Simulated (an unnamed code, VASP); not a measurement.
## HfO2: VASP beside the unnamed code

Aim: how closely do two programs agree when they are given the same cell, functional and k mesh? The cell is taken from a series of runs on this material, whose earlier steps may have relaxed, scaled, displaced or heated it; both programs get it as it stands. Other levels of theory on this material are compared in a session of their own.

Main program and level: unnamed code; plane waves, with VASP 6.6.1 beside it; PBE.

## Step 1: The starting structure

The cell holds 3 atoms: 1 Hf and 2 O. Its edges and angles: a = 3.155 Å, b = 3.155 Å, c = 28.308 Å, α = 90.0°, β = 90.0°, γ = 120.0°. Vacuum lies along c.

## Step 2: VASP: zone-centre phonons, PBE

Second derivatives magnify differences that forces hide, and they need a tight electronic threshold.

Lines of VASP's logs that name or quote its potential files are left out.

Contents of INCAR:

```
SYSTEM = HfO2
PREC = Accurate
ENCUT = 600
EDIFF = 1E-08
NELM = 120
ISMEAR = 0
SIGMA = 0.01
LREAL = .FALSE.
ALGO = Normal
GGA = PE
NBANDS = 17
LASPH = .TRUE.
LORBIT = 11
LWAVE = .FALSE.
LCHARG = .FALSE.
ISIF = 2
LDIPOL = .TRUE.
IDIPOL = 3
DIPOL = 0.5 0.5 0.353
LVHAR = .TRUE.
IBRION = 8
GGA_COMPAT = .FALSE.
EFERMI = MIDGAP
NELMDL = -8
KPAR = 2
```

Contents of POSCAR:

```
HfO2
1.0
    3.1548117801      0.0000000000      0.0000000000
   -1.5774058900      2.7321471457      0.0000000000
    0.0000000000      0.0000000000     28.3080000000
Hf O
1 2
Direct
    0.0000000000      0.0000000000      0.3532570298
    0.3333333333      0.6666666667      0.3891520554
    0.6666666667      0.3333333333      0.3173620042
```

Contents of KPOINTS:

```
Automatic mesh
0
Gamma
9 9 1
0 0 0
```

Potentials, in the order of the species: Hf_pv and O (PBE family, release 64).

Launch:

```console
> mpirun -np 2 vasp_std
```

Numbers of over 12 decimals in the logs are rounded to 6 here.

What it wrote:

```text
[banner, memory and clock lines left out]
running    2 mpi-ranks, on    1 nodes
 distrk:  each k-point on    1 cores,    2 groups
 distr:  one band on    1 cores,    1 groups

 POSCAR found type information on POSCAR HfO
 POSCAR found :  2 types and       3 ions
 LDA part: xc-table for (Slater+PW92), standard interpolation
 POSCAR, INCAR and KPOINTS ok, starting setup
 FFT: planning ... GRIDC
 FFT: planning ... GRID_SOFT
 FFT: planning ... GRID
 WAVECAR not read
 entering main loop
       N       E                     dE             d eps       ncg     rms          rms(c)
DAV:   1     0.155994693001E+03    0.15599E+03   -0.10835E+04   504   0.107E+03
DAV:   2    -0.131216568660E+02   -0.16912E+03   -0.16186E+03   573   0.226E+02
DAV:   3    -0.346669167303E+02   -0.21545E+02   -0.21490E+02   503   0.857E+01
DAV:   4    -0.349876032613E+02   -0.32069E+00   -0.32010E+00   622   0.121E+01
DAV:   5    -0.349917685858E+02   -0.41653E-02   -0.41639E-02   536   0.127E+00
DAV:   6    -0.349918797737E+02   -0.11119E-03   -0.11117E-03   607   0.205E-01
DAV:   7    -0.349918836134E+02   -0.38396E-05   -0.38396E-05   543   0.355E-02
DAV:   8    -0.349918837643E+02   -0.15096E-06   -0.15096E-06   616   0.704E-03    0.605E+01
DAV:   9    -0.299545929949E+02    0.50373E+01   -0.28494E+01   456   0.347E+01    0.512E+01
DAV:  10    -0.298531527564E+02    0.10144E+00   -0.24724E+00   527   0.119E+01    0.170E+01
DAV:  11    -0.297614631168E+02    0.91690E-01   -0.54940E-01   607   0.460E+00    0.179E+00
DAV:  12    -0.297560317902E+02    0.54313E-02   -0.22366E-02   581   0.125E+00    0.194E+00
DAV:  13    -0.297550202692E+02    0.10115E-02   -0.31437E-03   607   0.399E-01    0.492E-01
DAV:  14    -0.297552212474E+02   -0.20098E-03   -0.62974E-04   478   0.185E-01    0.397E-01
[...]
DAV:  22    -0.297560966801E+02   -0.11000E-04   -0.17230E-07   619   0.168E-03    0.119E-03
DAV:  23    -0.297561127427E+02   -0.16063E-04   -0.47506E-07   497   0.214E-03    0.193E-03
DAV:  24    -0.297561166440E+02   -0.39013E-05   -0.87008E-08   538   0.806E-04    0.444E-04
DAV:  25    -0.297561183917E+02   -0.17477E-05   -0.62531E-09   475   0.351E-04    0.942E-05
DAV:  26    -0.297561188860E+02   -0.49435E-06   -0.13946E-09   380   0.159E-04    0.172E-04
DAV:  27    -0.297561190852E+02   -0.19918E-06   -0.12408E-09   392   0.145E-04    0.150E-04
DAV:  28    -0.297561191129E+02   -0.27628E-07    0.39186E-11   459   0.579E-05    0.531E-05
DAV:  29    -0.297561191218E+02   -0.89876E-08    0.13803E-10   336   0.402E-05
   1 F= -.29756119E+02 E0= -.29756119E+02  d E =0.000000E+00
 Linear response reoptimize wavefunctions to high precision
DAV:   1    -0.297561191278E+02   -0.59567E-08    0.17813E-10   420   0.210E-05
DAV:   2    -0.297561191278E+02   -0.23647E-10    0.19146E-10   430   0.454E-06
 Linear response DOF=           4
 Linear response progress:
  Degree of freedom:   1/  4
       N       E                     dE             d eps       ncg     rms          rms(c)
RMM:   1    -0.220447143027E+00   -0.22045E+00    0.26773E+00  1059   0.100E+01
RMM:   2    -0.214767288556E+00    0.56799E-02   -0.30410E-02  1359   0.117E+00    0.981E-01
RMM:   3    -0.213953394111E+00    0.81389E-03   -0.10899E-03  1517   0.182E-01    0.535E-01
RMM:   4    -0.213219471925E+00    0.73392E-03   -0.18471E-04  1696   0.892E-02    0.219E-01
RMM:   5    -0.212838794808E+00    0.38068E-03   -0.23774E-05  1703   0.383E-02    0.162E-02
RMM:   6    -0.212851232932E+00   -0.12438E-04   -0.36822E-06  1771   0.118E-02    0.191E-02
RMM:   7    -0.212851101344E+00    0.13159E-06    0.62944E-07  1910   0.426E-03    0.138E-02
RMM:   8    -0.212841516215E+00    0.95851E-05   -0.17103E-06  1796   0.225E-03    0.164E-03
RMM:   9    -0.212840275449E+00    0.12408E-05   -0.19990E-07  1928   0.891E-04    0.308E-04
RMM:  10    -0.212840531722E+00   -0.25627E-06   -0.10612E-06  1822   0.500E-04    0.209E-04
RMM:  11    -0.212840643978E+00   -0.11226E-06   -0.11687E-06  1896   0.418E-04    0.812E-05
RMM:  12    -0.212840683146E+00   -0.39167E-07   -0.44343E-07  1857   0.369E-04    0.364E-05
RMM:  13    -0.212840706091E+00   -0.22945E-07   -0.44056E-07  1793   0.355E-04    0.163E-05
RMM:  14    -0.212840707515E+00   -0.14246E-08   -0.10241E-07  1653   0.348E-04    0.862E-06
RMM:  15    -0.212840710597E+00   -0.30815E-08   -0.31423E-07  1595   0.343E-04    0.954E-06
RMM:  16    -0.212840711964E+00   -0.13673E-08   -0.48888E-08  1598   0.341E-04    0.521E-06
 first order change of Fermi-energy   0.39457E-03
 force on displaced ion       1 direction 1 :  -9.003   0.000   0.000
 Linear response progress:
  Degree of freedom:   2/  4
       N       E                     dE             d eps       ncg     rms          rms(c)
RMM:   1    -0.306422867921E+00   -0.30642E+00    0.19288E+00   557   0.916E+00
RMM:   2    -0.299572983327E+00    0.68499E-02   -0.31959E-02   686   0.124E+00    0.278E-01
RMM:   3    -0.291574597856E+00    0.79984E-02   -0.17021E-02   734   0.585E-01    0.310E-01
RMM:   4    -0.290133935862E+00    0.14407E-02   -0.16326E-03   812   0.246E-01    0.257E-01
RMM:   5    -0.289265461685E+00    0.86847E-03   -0.78428E-04   812   0.147E-01    0.202E-01
RMM:   6    -0.289019686742E+00    0.24577E-03   -0.23437E-03   819   0.243E-01    0.366E-02
RMM:   7    -0.289150112428E+00   -0.13043E-03   -0.24207E-04   793   0.730E-02    0.231E-02
RMM:   8    -0.289435120450E+00   -0.28501E-03   -0.60851E-05   865   0.317E-02    0.566E-03
RMM:   9    -0.289536488185E+00   -0.10137E-03   -0.20931E-05   840   0.151E-02    0.349E-03
RMM:  10    -0.289638809114E+00   -0.10232E-03   -0.23559E-05   752   0.126E-02    0.200E-03
RMM:  11    -0.289690063395E+00   -0.51254E-04   -0.20158E-05   801   0.831E-03    0.102E-03
RMM:  12    -0.289693211861E+00   -0.31485E-05   -0.13589E-05   827   0.298E-03    0.488E-04
RMM:  13    -0.289688854835E+00    0.43570E-05   -0.75361E-06   799   0.222E-03    0.470E-04
RMM:  14    -0.289685297382E+00    0.35575E-05   -0.13915E-06   863   0.817E-04    0.379E-04
[...]
RMM:  28    -0.289663036271E+00   -0.12235E-07   -0.38635E-07   773   0.374E-04    0.528E-07
RMM:  29    -0.289663036309E+00   -0.37884E-10   -0.20418E-07   758   0.374E-04    0.813E-07
RMM:  30    -0.289663040250E+00   -0.39418E-08   -0.36595E-07   756   0.374E-04    0.536E-07
RMM:  31    -0.289663037126E+00    0.31244E-08   -0.22117E-07   743   0.374E-04    0.661E-07
RMM:  32    -0.289663040849E+00   -0.37232E-08   -0.37236E-07   749   0.374E-04    0.484E-07
RMM:  33    -0.289663037326E+00    0.35229E-08   -0.24579E-07   746   0.374E-04    0.582E-07
RMM:  34    -0.289663040668E+00   -0.33419E-08   -0.37827E-07   746   0.374E-04    0.452E-07
RMM:  35    -0.289663037539E+00    0.31291E-08   -0.22460E-07   743   0.374E-04    0.526E-07
 first order change of Fermi-energy   0.19835E+00
 force on displaced ion       1 direction 3 :   0.000   0.000 -36.375
 Linear response progress:
  Degree of freedom:   3/  4
       N       E                     dE             d eps       ncg     rms          rms(c)
RMM:   1    -0.365048166220E+00   -0.36505E+00    0.31121E-01  3268   0.392E+00
RMM:   2    -0.359868882066E+00    0.51793E-02   -0.10244E-02  2370   0.664E-01    0.905E-01
RMM:   3    -0.361276230483E+00   -0.14073E-02   -0.93791E-04  2253   0.194E-01    0.536E-01
RMM:   4    -0.363736637925E+00   -0.24604E-02   -0.81601E-04  2244   0.196E-01    0.399E-02
RMM:   5    -0.363493226260E+00    0.24341E-03   -0.48961E-05  2399   0.387E-02    0.324E-02
RMM:   6    -0.363386871968E+00    0.10635E-03   -0.39899E-06  2478   0.132E-02    0.239E-02
RMM:   7    -0.363373502352E+00    0.13370E-04   -0.54034E-07  2409   0.460E-03    0.112E-02
RMM:   8    -0.363361938990E+00    0.11563E-04   -0.13964E-07  2516   0.200E-03    0.325E-03
RMM:   9    -0.363366560493E+00   -0.46215E-05   -0.77164E-08  2672   0.890E-04    0.130E-03
RMM:  10    -0.363366895907E+00   -0.33541E-06   -0.31328E-08  2619   0.585E-04    0.378E-04
RMM:  11    -0.363366580996E+00    0.31491E-06    0.89413E-08  2658   0.359E-04    0.100E-04
RMM:  12    -0.363366680319E+00   -0.99323E-07    0.94191E-08  2690   0.323E-04    0.862E-06
RMM:  13    -0.363366707368E+00   -0.27049E-07   -0.29073E-08  2820   0.308E-04    0.976E-06
RMM:  14    -0.363366685214E+00    0.22154E-07   -0.24959E-08  2611   0.304E-04    0.229E-06
RMM:  15    -0.363366690241E+00   -0.50276E-08   -0.67519E-08  2479   0.302E-04    0.110E-06
 first order change of Fermi-energy  -0.74558E-04
 force on displaced ion       2 direction 1 : -10.199   0.003   0.004
 Linear response progress:
  Degree of freedom:   4/  4
       N       E                     dE             d eps       ncg     rms          rms(c)
RMM:   2    -0.386109208148E+00    0.13891E-01   -0.10265E-02   720   0.701E-01    0.859E-01
RMM:   3    -0.386572879715E+00   -0.46367E-03   -0.51058E-03   695   0.364E-01    0.525E-01
RMM:   4    -0.387731290107E+00   -0.11584E-02   -0.23439E-03   724   0.270E-01    0.149E-01
RMM:   5    -0.387705236800E+00    0.26053E-04   -0.60804E-04   705   0.134E-01    0.410E-02
RMM:   6    -0.387522942382E+00    0.18229E-03   -0.31939E-05   741   0.287E-02    0.237E-02
RMM:   7    -0.387486276339E+00    0.36666E-04   -0.22372E-06   746   0.947E-03    0.888E-03
RMM:   8    -0.387485029190E+00    0.12471E-05   -0.11349E-06   712   0.499E-03    0.271E-03
RMM:   9    -0.387496313967E+00   -0.11285E-04   -0.53274E-07   749   0.272E-03    0.765E-04
RMM:  10    -0.387503824502E+00   -0.75105E-05   -0.51271E-07   730   0.234E-03    0.875E-04
RMM:  11    -0.387500049050E+00    0.37755E-05   -0.91746E-07   781   0.261E-03    0.265E-04
RMM:  12    -0.387497253533E+00    0.27955E-05   -0.26555E-07   802   0.136E-03    0.175E-04
RMM:  13    -0.387492195418E+00    0.50581E-05    0.74803E-07   806   0.872E-04    0.250E-04
RMM:  14    -0.387491293497E+00    0.90192E-06   -0.39843E-07   790   0.406E-04    0.897E-05
RMM:  15    -0.387490029961E+00    0.12635E-05   -0.58525E-07   796   0.374E-04    0.782E-05
RMM:  16    -0.387488238949E+00    0.17910E-05   -0.28909E-07   814   0.430E-04    0.457E-05
RMM:  17    -0.387488095563E+00    0.14339E-06   -0.25319E-07   795   0.274E-04    0.288E-05
RMM:  18    -0.387487384562E+00    0.71100E-06   -0.53607E-08   815   0.342E-04    0.233E-05
RMM:  19    -0.387487376921E+00    0.76415E-08    0.45604E-08   800   0.264E-04    0.114E-05
 first order change of Fermi-energy  -0.31260E+01
 force on displaced ion       2 direction 3 :  -0.000   0.000 -15.513
 Linear response finished
```

Hardware: 2 MPI ranks of Intel Xeon 6975P-C (Granite Rapids), shared host.

Parts of OUTCAR (step 2):

```text
ion  position               nearest neighbor table
   1  0.000  0.000  0.353-   2 2.09   3 2.09   2 2.09   3 2.09   3 2.09   2 2.09
   2  0.333  0.667  0.389-   1 2.09   1 2.09   1 2.09
   3  0.667  0.333  0.317-   1 2.09   1 2.09   1 2.09

  LATTYP: Found a hexagonal cell.
 ALAT       =     3.1548117801
 C/A-ratio  =     8.9729600284

 Subroutine GETGRP returns: Found 12 space group operations
 (whereof  6 operations were pure point group operations)

The static configuration has the point symmetry C_3v.
 The point group associated with its full space group is D_3d.

 Found     12 irreducible k-points:

   k-points           NKPTS =     12   k-points in BZ     NKDIM =     12   number of bands    NBANDS=     17

   dimension x,y,z NGX =    28 NGY =   28 NGZ =  240
   dimension x,y,z NGXF=    56 NGYF=   56 NGZF=  480

   ENCUT  =  600.0 eV  44.10 Ry    6.64 a.u.   6.30  6.30 56.54*2*pi/ulx,y,z

   NELECT =      22.0000    total number of electrons

 k-points in reciprocal lattice and weights: Automatic mesh
   0.00000000  0.00000000  0.00000000       0.012
   0.11111111  0.00000000  0.00000000       0.074
   0.22222222  0.00000000  0.00000000       0.074
   0.33333333  0.00000000  0.00000000       0.074
   0.44444444  0.00000000  0.00000000       0.074
   0.11111111  0.11111111  0.00000000       0.074
   0.22222222  0.11111111  0.00000000       0.148
   0.33333333  0.11111111  0.00000000       0.148
   0.44444444  0.11111111  0.00000000       0.074
   0.22222222  0.22222222  0.00000000       0.074
   0.33333333  0.22222222  0.00000000       0.148
   0.33333333  0.33333333  0.00000000       0.025

 dipolmoment           0.000000      0.000000      0.000000 electrons x Angstroem

 average (electrostatic) potential at core
       1 -46.9597       2 -79.7528       3 -79.7528

  Total        2.7752281      2.7752281     -0.5573180      0.0000000      0.0000000     -0.0000000
  in kB       18.2231121     18.2231121     -3.6595438      0.0000000      0.0000000     -0.0000000
  external PRESSURE =      10.9288935 kB  Pullay stress =       0.0000000 kB

  energy-cutoff  :      600.00
  volume of cell :      244.00
      direct lattice vectors                 reciprocal lattice vectors
     3.154811780  0.000000000  0.000000000     0.316976121  0.183006249  0.000000000
    -1.577405890  2.732147146  0.000000000     0.000000000  0.366012497  0.000000000
     0.000000000  0.000000000 28.308000000     0.000000000  0.000000000  0.035325703

 POSITION                                       TOTAL-FORCE (eV/Angst)
 -----------------------------------------------------------------------------------
      0.00000      0.00000     10.00000        -0.000000     -0.000000      0.000000
     -0.00000      1.82143     11.01612        -0.000000     -0.000000     -0.231242
      1.57741      0.91072      8.98388         0.000000      0.000000      0.231242
 -----------------------------------------------------------------------------------
    total drift:                                0.000000     -0.000000      0.000007

 Eigenvectors and eigenvalues of the dynamical matrix
 ----------------------------------------------------

   1 f  =   16.934789 THz   106.404415 2PiTHz  564.883744 cm-1    70.036627 meV
             X         Y         Z           dx          dy          dz
      0.000000  0.000000 10.000000    -0.000000    0.000000   -0.000000
     -0.000000  1.821431 11.016116    -0.000000    0.000000   -0.707107
      1.577406  0.910716  8.983884     0.000000   -0.000000    0.707107

   2 f  =   15.583204 THz    97.912161 2PiTHz  519.799749 cm-1    64.446926 meV
             X         Y         Z           dx          dy          dz
      0.000000  0.000000 10.000000    -0.000000    0.000000    0.000000
     -0.000000  1.821431 11.016116    -0.601521   -0.371716   -0.000000
      1.577406  0.910716  8.983884     0.601521    0.371716   -0.000000

   3 f  =   15.583204 THz    97.912161 2PiTHz  519.799749 cm-1    64.446926 meV
             X         Y         Z           dx          dy          dz
      0.000000  0.000000 10.000000    -0.000000    0.000000   -0.000000
     -0.000000  1.821431 11.016116     0.371716   -0.601521    0.000000
      1.577406  0.910716  8.983884    -0.371716    0.601521    0.000000

   4 f  =   15.442908 THz    97.030654 2PiTHz  515.119971 cm-1    63.866708 meV
             X         Y         Z           dx          dy          dz
      0.000000  0.000000 10.000000    -0.000000    0.000000    0.462540
     -0.000000  1.821431 11.016116     0.000000   -0.000000   -0.626920
      1.577406  0.910716  8.983884    -0.000000    0.000000   -0.626920

   5 f  =    9.004167 THz    56.574850 2PiTHz  300.346682 cm-1    37.238226 meV
             X         Y         Z           dx          dy          dz
      0.000000  0.000000 10.000000     0.331709    0.204982   -0.000000
     -0.000000  1.821431 11.016116    -0.553907   -0.342291   -0.000000
      1.577406  0.910716  8.983884    -0.553907   -0.342291   -0.000000

   6 f  =    9.004167 THz    56.574850 2PiTHz  300.346682 cm-1    37.238226 meV
             X         Y         Z           dx          dy          dz
      0.000000  0.000000 10.000000    -0.204982    0.331709    0.000000
     -0.000000  1.821431 11.016116     0.342291   -0.553907    0.000000
      1.577406  0.910716  8.983884     0.342291   -0.553907    0.000000

   7 f/i=    0.000286 THz     0.001796 2PiTHz    0.009533 cm-1     0.001182 meV
             X         Y         Z           dx          dy          dz
      0.000000  0.000000 10.000000    -0.808329    0.441085   -0.000000
     -0.000000  1.821431 11.016116    -0.242036    0.132073   -0.000000
      1.577406  0.910716  8.983884    -0.242036    0.132073   -0.000000

   8 f/i=    0.000286 THz     0.001796 2PiTHz    0.009533 cm-1     0.001182 meV
             X         Y         Z           dx          dy          dz
      0.000000  0.000000 10.000000    -0.441085   -0.808329    0.000000
     -0.000000  1.821431 11.016116    -0.132073   -0.242036    0.000000
      1.577406  0.910716  8.983884    -0.132073   -0.242036    0.000000

   9 f/i=    1.243191 THz     7.811202 2PiTHz   41.468400 cm-1     5.141424 meV
             X         Y         Z           dx          dy          dz
      0.000000  0.000000 10.000000    -0.000000    0.000000    0.886598
     -0.000000  1.821431 11.016116    -0.000000    0.000000    0.327065
      1.577406  0.910716  8.983884    -0.000000    0.000000    0.327065

 ELASTIC MODULI CONTR FROM IONIC RELAXATION (kBar)
 Direction    XX          YY          ZZ          XY          YZ          ZX
 --------------------------------------------------------------------------------
 XX        -165.4886   -111.1533   -192.2650     -0.0000     73.0946      0.0000
 YY        -111.1533   -165.4886   -192.2650     -0.0000    -73.0946     -0.0000
 ZZ        -192.2650   -192.2650   -267.2468     -0.0000      0.0000     -0.0000
 XY          -0.0000     -0.0000     -0.0000    -27.1677     -0.0000     79.3363
 YZ          73.0946    -73.0946      0.0000     -0.0000   -196.6611     -0.0000
 ZX           0.0000     -0.0000     -0.0000     79.3363     -0.0000   -231.6818
 --------------------------------------------------------------------------------

 vacuum level on the upper side and lower side of the slab         1.503         1.503
```

Energies printed during the response cycles are not total energies of the cell.

## Rerun: the dipole correction in a response run

The input of VASP's phonon run in step 2 combines linear response (IBRION = 8) with the dipole correction (LDIPOL). VASP doesn't warn of that, but in this version the combination can spoil the modes that move atoms along the normal. The modes show it: a free slab can be moved in any direction at no cost, so three of them must be zero, yet only two lie within 10 cm⁻¹ of zero.

The rerun leaves the dipole correction out. Changes to INCAR:

```diff
-LDIPOL = .TRUE.
-IDIPOL = 3
-DIPOL = 0.5 0.5 0.353
-LVHAR = .TRUE.
-KPAR = 2
+KPAR = 4
```

KPAR shares the k points among the ranks. Before and after:

| run | LDIPOL |
| --- | --- |
| first run | on |
| rerun | off |
| finite displacements | on |

The modes in cm⁻¹, with imaginary ones negative and each column sorted, so that a row need not be the same vibration throughout:

| no. | first run | rerun | finite displacements |
| --- | --- | --- | --- |
| 1 | -41.5 | 0.0 | 0.0 |
| 2 | 0.0 | 0.0 | 0.0 |
| 3 | 0.0 | 0.0 | 0.0 |
| 4 | 300.3 | 300.3 | 300.5 |
| 5 | 300.3 | 300.3 | 300.5 |
| 6 | 515.1 | 519.8 | 519.5 |
| 7 | 519.8 | 519.8 | 519.5 |
| 8 | 519.8 | 551.2 | 557.1 |
| 9 | 564.9 | 563.4 | 563.3 |

Finite displacements (IBRION = 6) are an independent check, and do work with the dipole correction. Row by row, the rerun and that check differ by at most 6.0 cm⁻¹. Differences are taken before rounding. The first run was on 2 MPI ranks of Intel Xeon 6975P-C (Granite Rapids), shared host. The new runs used another build of VASP 6.6.1, on 4 MPI ranks of AMD EPYC (Zen 4) in a virtual machine, shared host.

Row by row, the first run and the rerun differ most at no. 1 (-41.5 against 0.0 cm⁻¹) and no. 8 (519.8 against 551.2 cm⁻¹). The new values replace the first ones. The other numbers above are still those of the first settings.

(Continued in part 2 of 2.)

[Lines on the potential files, build, host, timing and source positions are cut from VASP's logs without a mark.]

[Logs are printed without paths, hosts, clocks, repeated set-up lines and the standing remarks that a program may print on its own settings, such as how far it seeks lower states.]

[Hosts, paths, dates, database ids (printed as entryN), source tags and the programs' standing remarks are cut or masked in the printed files.]

[VASP runs that did not converge can be left out without a line of their own.]
